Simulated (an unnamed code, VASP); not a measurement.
**WSe2 in two plane-wave programs**

One calculation is typed for both programs; each brings its own data sets. How far apart do they land? The cell is taken from a series of runs on this material, whose earlier steps may have relaxed, scaled, displaced or heated it; both programs get it as it stands.

Program: the unnamed code. Level of theory: plane waves, with VASP 6.6.1 beside it; PBE0 form with 10 % exact exchange with an exact-exchange share of 0.1. Results are calculated unless marked as measured.

### Step 1. The starting structure

Symmetry: P6_3/mmc, No. 194, hexagonal system. Conventional cell: a = 3.290 Å, b = 3.290 Å, c = 12.970 Å, α = 90.00°, β = 90.00°, γ = 120.00°. Nearest to W lie 6 Se at 2.53 Å. Se has 3 W at 2.53 Å nearest. Farther neighbours and most contacts between anions are not listed.

As a file:

```
W Se
1.0
     3.29000    0.00000    0.00000
    -1.64500    2.84922    0.00000
     0.00000    0.00000   12.97000
W Se
2 4
Direct
  0.33333 0.66667 0.25000
  0.66667 0.33333 0.75000
  0.33333 0.66667 0.62100
  0.66667 0.33333 0.12100
  0.33333 0.66667 0.87900
  0.66667 0.33333 0.37900
```

### Step 2. VASP: G0W0 gap, PBE0 form with 10 % exact exchange with an exact-exchange share of 0.1

Quasiparticle shifts depend on high empty states and on the cores, so they are the hardest test of two PAW sets.

Lines of VASP's logs that name or quote its potential files are left out.

The run reads the wave functions of an earlier VASP run, which isn't shown here.

INCAR reads:

```
SYSTEM = WSe2
PREC = Accurate
ENCUT = 340
ISMEAR = 0
SIGMA = 0.01
LREAL = .FALSE.
LHFCALC = .TRUE.
AEXX = 0.1
GGA = PE
LASPH = .TRUE.
NBANDS = 544
PRECFOCK = Fast
ALGO = EVGW0
NELMGW = 1
ENCUTGW = 150
NOMEGA = 64
NBANDSGW = 48
LWAVE = .FALSE.
LCHARG = .FALSE.
```

POSCAR reads:

```
WSe2
1.0
    3.2900000000      0.0000000000      0.0000000000
   -1.6450000000      2.8492235785      0.0000000000
    0.0000000000      0.0000000000     12.9700000000
W Se
2 4
Direct
    0.3333333333      0.6666666667      0.2500000000
    0.6666666667      0.3333333333      0.7500000000
    0.3333333333      0.6666666667      0.6210000000
    0.6666666667      0.3333333333      0.1210000000
    0.3333333333      0.6666666667      0.8790000000
    0.6666666667      0.3333333333      0.3790000000
```

KPOINTS reads:

```
Automatic mesh
0
Gamma
6 6 2
0 0 0
```

Potentials, in the order of the species: W_sv_GW and Se_GW (PBE family, release 64).

Command:

```sh
> mpirun -np 16 vasp_std
```

Numbers of over 12 decimals in the logs are rounded to 6 here.

The log of the run:

```text
[banner, memory and clock lines left out]
running   16 mpi-ranks, on    1 nodes
 distrk:  each k-point on   16 cores,    1 groups
 distr:  one band on    1 cores,   16 groups

 POSCAR found type information on POSCAR W Se
 POSCAR found :  2 types and       6 ions
|                                                                             |
|           W    W    AA    RRRRR   N    N  II  N    N   GGGG   !!!           |
|           W    W   A  A   R    R  NN   N  II  NN   N  G    G  !!!           |
|           W    W  A    A  R    R  N N  N  II  N N  N  G       !!!           |
|           W WW W  AAAAAA  RRRRR   N  N N  II  N  N N  G  GGG   !            |
|           WW  WW  A    A  R   R   N   NN  II  N   NN  G    G                |
|           W    W  A    A  R    R  N    N  II  N    N   GGGG   !!!           |
|                                                                             |
|     For optimal performance we recommend to set                             |
|       NCORE = 2 up to number-of-cores-per-socket                            |
|     NCORE specifies how many cores store one orbital (NPAR=cpu/NCORE).      |
|     This setting can greatly improve the performance of VASP for DFT.       |
|     The default, NCORE=1 might be grossly inefficient on modern             |
|     multi-core architectures or massively parallel machines. Do your [...]  |
|     Unfortunately you need to use the default for GW and RPA                |
|     calculations (for HF NCORE is supported but not extensively tested      |
|     yet).                                                                   |
|                                                                             |

|                                                                             |
|           W    W    AA    RRRRR   N    N  II  N    N   GGGG   !!!           |
|           W    W   A  A   R    R  NN   N  II  NN   N  G    G  !!!           |
|           W    W  A    A  R    R  N N  N  II  N N  N  G       !!!           |
|           W WW W  AAAAAA  RRRRR   N  N N  II  N  N N  G  GGG   !            |
|           WW  WW  A    A  R   R   N   NN  II  N   NN  G    G                |
|           W    W  A    A  R    R  N    N  II  N    N   GGGG   !!!           |
|                                                                             |
|     The default for ENCUTGWSOFT is different in this version of VASP.       |
|     please manually set ENCUTGWSOFT =150 in the INCAR file.                 |
|                                                                             |

 LDA part: xc-table for (Slater+PW92), standard interpolation
 found WAVECAR, reading the header
 POSCAR, INCAR and KPOINTS ok, starting setup
 FFT: planning ... GRIDC
 FFT: planning ... GRID_SOFT
 FFT: planning ... GRID
 reading WAVECAR
 the WAVECAR file was read successfully
 initial charge from wavefunction

 The Fermi energy was updated, please check that it is located mid-gap
 values below the HOMO (VB) or above the LUMO (CB) will cause erroneous energies
 E-fermi :   7.0224

 calculate exact exchange contribution
 the WAVEDER file was read successfully
|                                                                             |
|           W    W    AA    RRRRR   N    N  II  N    N   GGGG   !!!           |
|           W    W   A  A   R    R  NN   N  II  NN   N  G    G  !!!           |
|           W    W  A    A  R    R  N N  N  II  N N  N  G       !!!           |
|           W WW W  AAAAAA  RRRRR   N  N N  II  N  N N  G  GGG   !            |
|           WW  WW  A    A  R   R   N   NN  II  N   NN  G    G                |
|           W    W  A    A  R    R  N    N  II  N    N   GGGG   !!!           |
|                                                                             |
|     Automatic setting of frequency mesh for GW failed. Frequency mesh       |
|     properly not suitable for determining QP energies. Consider             |
|     increasing number of kpoints.                                           |
|                                                                             |

energies w=
    0.000    0.000    0.833    0.000    1.665    0.000    2.492    0.000
    3.314    0.000    4.130    0.000    4.937    0.000    5.736    0.000
    6.524    0.000    7.302    0.000    8.069    0.000    8.826    0.000
    9.573    0.000   10.309    0.000   11.037    0.000   11.756    0.000
   12.467    0.000   13.172    0.000   13.871    0.000   14.566    0.000
   15.259    0.000   15.949    0.000   16.640    0.000   17.333    0.000
   18.028    0.000   18.729    0.000   19.436    0.000   20.152    0.000
   20.879    0.000   21.619    0.000   22.374    0.000   23.148    0.000
   23.943    0.000   24.762    0.000   25.609    0.000   26.489    0.000
   27.404    0.000   28.361    0.000   29.365    0.000   30.423    0.000
   31.542    0.000   32.731    0.000   34.000    0.000   35.361    0.000
   36.829    0.000   38.419    0.000   40.153    0.000   42.055    0.000
   44.155    0.000   46.490    0.000   49.106    0.000   52.063    0.000
   55.437    0.000   59.327    0.000   63.864    0.000   69.230    0.000
   75.677    0.000   83.567    0.000   93.445    0.000  106.161    0.000
  123.128    0.000  146.870    0.000  182.398    0.000  241.254    0.000
 responsefunction array rank=     528
 LDA part: xc-table for (Slater+PW92), standard interpolation

 allocating   4 responsefunctions rank=   528
 shmem allocating  64 responsefunctions rank=   528
 response function shared by NCSHMEM nodes    1
 Doing            4  frequencies on each core in blocks of           64
NQ=   1    0.0000    0.0000    0.0000,
|.........|.........|.........|.........|.........|.........|.........|.........
 performed       2670000 updates of chi_q(r,r)
 total number of BLAS operations       5843.73 Gflops
NQ=   2    0.1667    0.0000    0.0000,
|.........|.........|.........|.........|.........|.........|.........|.........
 performed       7742000 updates of chi_q(r,r)
 total number of BLAS operations      16399.28 Gflops
NQ=   3    0.3333    0.0000    0.0000,
|.........|.........|.........|.........|.........|.........|.........|.........
 performed      12814000 updates of chi_q(r,r)
 total number of BLAS operations      26707.93 Gflops
NQ=   4    0.5000    0.0000    0.0000,
|.........|.........|.........|.........|.........|.........|.........|.........
 performed      16529000 updates of chi_q(r,r)
 total number of BLAS operations      34682.53 Gflops
NQ=   5    0.1667    0.1667    0.0000,
|.........|.........|.........|.........|.........|.........|.........|.........
 performed      21601000 updates of chi_q(r,r)
 total number of BLAS operations      45279.52 Gflops
NQ=   6    0.3333    0.1667    0.0000,
|.........|.........|.........|.........|.........|.........|.........|.........
 performed      27300000 updates of chi_q(r,r)
 total number of BLAS operations      56953.78 Gflops
NQ=   7    0.3333    0.3333    0.0000,
|.........|.........|.........|.........|.........|.........|.........|.........
 performed      30492000 updates of chi_q(r,r)
 total number of BLAS operations      63212.24 Gflops
NQ=   8    0.0000    0.0000    0.5000,
|.........|.........|.........|.........|.........|.........|.........|.........
 performed      33162000 updates of chi_q(r,r)
 total number of BLAS operations      68944.77 Gflops
NQ=   9    0.1667    0.0000    0.5000,
|.........|.........|.........|.........|.........|.........|.........|.........
 performed      38234000 updates of chi_q(r,r)
 total number of BLAS operations      79583.27 Gflops
NQ=  10    0.3333    0.0000    0.5000,
|.........|.........|.........|.........|.........|.........|.........|.........
 performed      43306000 updates of chi_q(r,r)
 total number of BLAS operations      89647.93 Gflops
NQ=  11    0.5000    0.0000    0.5000,
|.........|.........|.........|.........|.........|.........|.........|.........
 performed      47021000 updates of chi_q(r,r)
 total number of BLAS operations      97317.61 Gflops
NQ=  12    0.1667    0.1667    0.5000,
|.........|.........|.........|.........|.........|.........|.........|.........
 performed      52093000 updates of chi_q(r,r)
 total number of BLAS operations     107708.23 Gflops
NQ=  13    0.3333    0.1667    0.5000,
|.........|.........|.........|.........|.........|.........|.........|.........
 performed      57792000 updates of chi_q(r,r)
 total number of BLAS operations     119474.96 Gflops
NQ=  14    0.3333    0.3333    0.5000,
|.........|.........|.........|.........|.........|.........|.........|.........
 performed      60984000 updates of chi_q(r,r)
 total number of BLAS operations     126118.47 Gflops
 resolving degeneracies of screened two electron integrals

 calculate QP shifts <psi_nk| G(iteration)W_0 |psi_nk>: iteration 1
 entering main loop
```

From OUTCAR (step 2):

```text
ion  position               nearest neighbor table
   1  0.333  0.667  0.250-   4 2.53   6 2.53   4 2.53   6 2.53   4 2.53   6 2.53
   2  0.667  0.333  0.750-   3 2.53   5 2.53   3 2.53   5 2.53   3 2.53   5 2.53
   3  0.333  0.667  0.621-   2 2.53   2 2.53   2 2.53
   4  0.667  0.333  0.121-   1 2.53   1 2.53   1 2.53
   5  0.333  0.667  0.879-   2 2.53   2 2.53   2 2.53
   6  0.667  0.333  0.379-   1 2.53   1 2.53   1 2.53

  LATTYP: Found a hexagonal cell.
 ALAT       =     3.2900000000
 C/A-ratio  =     3.9422492401

 Subroutine GETGRP returns: Found 24 space group operations
 (whereof 12 operations were pure point group operations)

The static configuration has the point symmetry D_3d.
 The point group associated with its full space group is D_6h.

 Found     14 irreducible k-points:

   k-points           NKPTS =     14   k-points in BZ     NKDIM =     72   number of bands    NBANDS=    544

   dimension x,y,z NGX =    20 NGY =   20 NGZ =   80
   dimension x,y,z NGXF=    40 NGYF=   40 NGZF=  160

   ENCUT  =  340.0 eV  24.99 Ry    5.00 a.u.   4.95  4.95 19.50*2*pi/ulx,y,z

   NELECT =      52.0000    total number of electrons

  energy-cutoff  :      340.00
  volume of cell :      121.58
      direct lattice vectors                 reciprocal lattice vectors
     3.290000000  0.000000000  0.000000000     0.303951368  0.175486404  0.000000000
    -1.645000000  2.849223579  0.000000000     0.000000000  0.350972808  0.000000000
     0.000000000  0.000000000 12.970000000     0.000000000  0.000000000  0.077101002

 k-points in reciprocal lattice and weights: Automatic mesh
   0.00000000  0.00000000  0.00000000       0.014
   0.16666667  0.00000000  0.00000000       0.083
   0.33333333  0.00000000  0.00000000       0.083
   0.50000000  0.00000000  0.00000000       0.042
   0.16666667  0.16666667  0.00000000       0.083
   0.33333333  0.16666667  0.00000000       0.167
   0.33333333  0.33333333  0.00000000       0.028
   0.00000000  0.00000000  0.50000000       0.014
   0.16666667  0.00000000  0.50000000       0.083
[...]
0.33333333  0.16666667  0.50000000       0.167
   0.33333333  0.33333333  0.50000000       0.028

 E-fermi :   7.0224

 QP shifts <psi_nk| G(iteration)W_0 |psi_nk>: iteration 1
 for sc-GW calculations column KS-energies equals QP-energies in previous step
 and V_xc(KS)=  KS-energies - (<T + V_ion + V_H > + <T+V_H+V_ion>^1  + <V_x>^1)
 k-point   1 :       0.0000    0.0000    0.0000
  band No.  KS-energies  QP-energies   sigma(KS)   V_xc(KS)     V^pw_x(r,r')   Z            occupation Imag(sigma)
    ...
     23       4.7240       4.5614     -15.2075     -14.9986     -16.2710       0.7784       2.0000       0.1722
     24       5.1416       5.0320     -14.1950     -14.0533     -15.0601       0.7737       2.0000       0.1707
     25       5.1503       4.7915     -13.4733     -13.0180     -14.9066       0.7880       2.0000       0.1881
     26       6.3126       6.2472     -15.1084     -15.0241     -15.4712       0.7748       2.0000       0.1099
     27       9.4725       9.5418     -13.7270     -13.8160      -9.7280       0.7795       0.0000      -0.2476
     28       9.4725       9.5418     -13.7270     -13.8160      -9.7280       0.7795       0.0000      -0.2476
     29       9.5253       9.5844     -13.6426     -13.7183      -9.6235       0.7797       0.0000      -0.2502
     30       9.5253       9.5844     -13.6426     -13.7183      -9.6235       0.7797       0.0000      -0.2502
    ...

 k-point   2 :       0.1667    0.0000    0.0000
  band No.  KS-energies  QP-energies   sigma(KS)   V_xc(KS)     V^pw_x(r,r')   Z            occupation Imag(sigma)
    ...
     23       4.3460       4.0410     -13.6931     -13.3035     -15.2051       0.7831       2.0000       0.2060
     24       5.1553       5.0660     -14.5055     -14.3899     -15.4067       0.7727       2.0000       0.1713
     25       5.1695       4.8313     -13.4764     -13.0469     -14.9056       0.7875       2.0000       0.1860
     26       5.6029       5.5237     -14.7743     -14.6722     -15.4711       0.7756       2.0000       0.1449
     27       8.4476       8.4575     -13.2533     -13.2660      -9.4729       0.7819       0.0000      -0.2241
     28       9.0086       9.1215     -13.8316     -13.9757      -9.7606       0.7837       0.0000      -0.2393
     29       9.0666       9.0831     -13.7755     -13.7968      -9.9461       0.7761       0.0000      -0.2467
     30       9.1462       9.1677     -13.9050     -13.9328      -9.9327       0.7742       0.0000      -0.2636
    ...

 k-point   3 :       0.3333    0.0000    0.0000
  band No.  KS-energies  QP-energies   sigma(KS)   V_xc(KS)     V^pw_x(r,r')   Z            occupation Imag(sigma)
    ...
     23       4.5080       4.3957     -14.0269     -13.8818     -15.1851       0.7741       2.0000       0.2058
     24       4.5758       4.3206     -14.0759     -13.7481     -15.5669       0.7788       2.0000       0.2065
     25       4.7360       4.4957     -14.2596     -13.9520     -15.6641       0.7811       2.0000       0.1971
     26       4.7687       4.6682     -14.3130     -14.1832     -15.4197       0.7743       2.0000       0.1929
     27       8.3421       8.3767     -13.8035     -13.8480      -9.8812       0.7764       0.0000      -0.2365
     28       8.7220       8.8134     -14.8864     -15.0055     -10.8313       0.7671       0.0000      -0.2569
     29       8.9055       8.9964     -14.9814     -15.1000     -10.8611       0.7668       0.0000      -0.2674
     30       9.1513       9.2056     -14.3784     -14.4488     -10.1858       0.7704       0.0000      -0.2816
    ...

 k-point   4 :       0.5000    0.0000    0.0000
  band No.  KS-energies  QP-energies   sigma(KS)   V_xc(KS)     V^pw_x(r,r')   Z            occupation Imag(sigma)
    ...
     23       4.7702       4.5532     -13.3541     -13.0774     -14.5607       0.7843       2.0000       0.1882
     24       4.8459       4.5329     -13.5661     -13.1682     -15.0125       0.7864       2.0000       0.1937
     25       4.9375       4.7775     -13.8939     -13.6888     -15.0034       0.7806       2.0000       0.1819
     26       5.1030       4.8028     -13.7756     -13.3942     -15.1281       0.7874       2.0000       0.1825
     27       8.9481       9.1020     -16.0154     -16.2185     -11.5943       0.7583       0.0000      -0.2945
     28       8.9911       9.1430     -16.0054     -16.2059     -11.5579       0.7572       0.0000      -0.2982
     29       9.1434       9.2144     -14.4992     -14.5918     -10.1537       0.7676       0.0000      -0.2969
     30       9.5000       9.6015     -15.5818     -15.7157     -10.9564       0.7587       0.0000      -0.3381
    ...

[... 4 further parts left out ...]
```

This run has no spin polarisation, so a moment on W, if there is one, isn't seen.

### A fault in the set-up: too few frequencies

Before these numbers are used, one warning in the log of VASP's run of step 2 needs an answer:

```text
 -----------------------------------------------------------------------------
|                                                                             |
|           W    W    AA    RRRRR   N    N  II  N    N   GGGG   !!!           |
|           W    W   A  A   R    R  NN   N  II  NN   N  G    G  !!!           |
|           W    W  A    A  R    R  N N  N  II  N N  N  G       !!!           |
|           W WW W  AAAAAA  RRRRR   N  N N  II  N  N N  G  GGG   !            |
|           WW  WW  A    A  R   R   N   NN  II  N   NN  G    G                |
|           W    W  A    A  R    R  N    N  II  N    N   GGGG   !!!           |
|                                                                             |
|     Automatic setting of frequency mesh for GW failed. Frequency mesh       |
|     properly not suitable for determining QP energies. Consider             |
|     increasing number of kpoints.                                           |
|                                                                             |
 -----------------------------------------------------------------------------
```

With NOMEGA = 64 and the range left to VASP, the grid reaches 241 eV, and near 10 eV its points lie 0.74 eV apart. Its first step, 0.83 eV, is too large beside a starting gap of 1.42 eV. The warning suggests more k points, but the grid itself can be refined on the same mesh. A coarse grid also brings a wide broadening, because the default CSHIFT goes as OMEGAMAX/NOMEGA, and that shifts the quasiparticle levels.

The cure is more frequencies, with the end of the grid's dense part (OMEGAMAX) set by hand. CSHIFT is fixed as well, or the broadening would change with every grid. After a fresh ground state and empty bands, the GW step runs with these changes:

```diff
-NOMEGA = 64
+NOMEGA = 384
+MAXMEM = 1400
+OMEGAMAX = 30
+CSHIFT = 0.2
```

MAXMEM only caps each rank's memory. Started by `mpirun -np 16 vasp_std`, it gives these band edges in OUTCAR:

```text
 k-point   1 :       0.0000    0.0000    0.0000
  band No.  KS-energies  QP-energies   sigma(KS)   V_xc(KS)     V^pw_x(r,r')   Z            occupation Imag(sigma)
    ...
     26       6.3126       6.2648     -15.0861     -15.0241     -15.4712       0.7698       2.0000       0.0043
    ...
 k-point   5 :       0.1667    0.1667    0.0000
  band No.  KS-energies  QP-energies   sigma(KS)   V_xc(KS)     V^pw_x(r,r')   Z            occupation Imag(sigma)
    ...
     27       7.7321       7.6669     -13.1828     -13.0990      -9.5643       0.7787       0.0000      -0.0417
```

One finer run alone wouldn't show convergence, so it is part of a series:

| run | NOMEGA | OMEGAMAX (eV) | CSHIFT (eV) | spacing near 10 eV (eV) | grid warning | gap (eV) |
| --- | --- | --- | --- | --- | --- | --- |
| first run | 64 | default | default | 0.74 | yes | 1.486 |
| the same again | 64 | default | default | 0.74 | yes | 1.486 |
| test | 192 | 30 | 0.4 | 0.30 | no | 1.413 |
| test | 192 | 30 | 0.2 | 0.30 | no | 1.405 |
| rerun | 384 | 30 | 0.2 | 0.15 | no | 1.402 |

Doubling the grid from 192 to 384 points moves the gap by 3 meV, and the warning is gone. Halving the broadening from 0.4 to 0.2 eV moves it by 7 meV. So the frequency integration is now good to about 0.02 eV. Differences are taken before rounding. The first run was on 16 MPI ranks of Intel Xeon 6975P-C (Granite Rapids), shared host. The new runs used another build of VASP 6.6.1, on 16 MPI ranks of AMD EPYC (Zen 4) in a virtual machine, shared host.

The quasiparticle gap on this mesh is 1.40 eV, not 1.49 eV: the first grid put it 0.08 eV (6 %) too high. The smallest direct gap goes from 2.14 to 2.06 eV. Any other number that rests on VASP's first quasiparticle levels is still that of the coarse grid. The reruns keep the bands, response cutoff and k mesh of the first, so they say nothing about convergence in those.

(Part 1 of 2 ends here.)

[Lines on the potential files, build, host, timing and source positions are cut from VASP's logs without a mark.]

[Logs are printed without paths, hosts, clocks, repeated set-up lines and the standing remarks that a program may print on its own settings, such as how far it seeks lower states.]

[Hosts, paths, dates, database ids (printed as entryN), source tags and the programs' standing remarks are cut or masked in the printed files.]
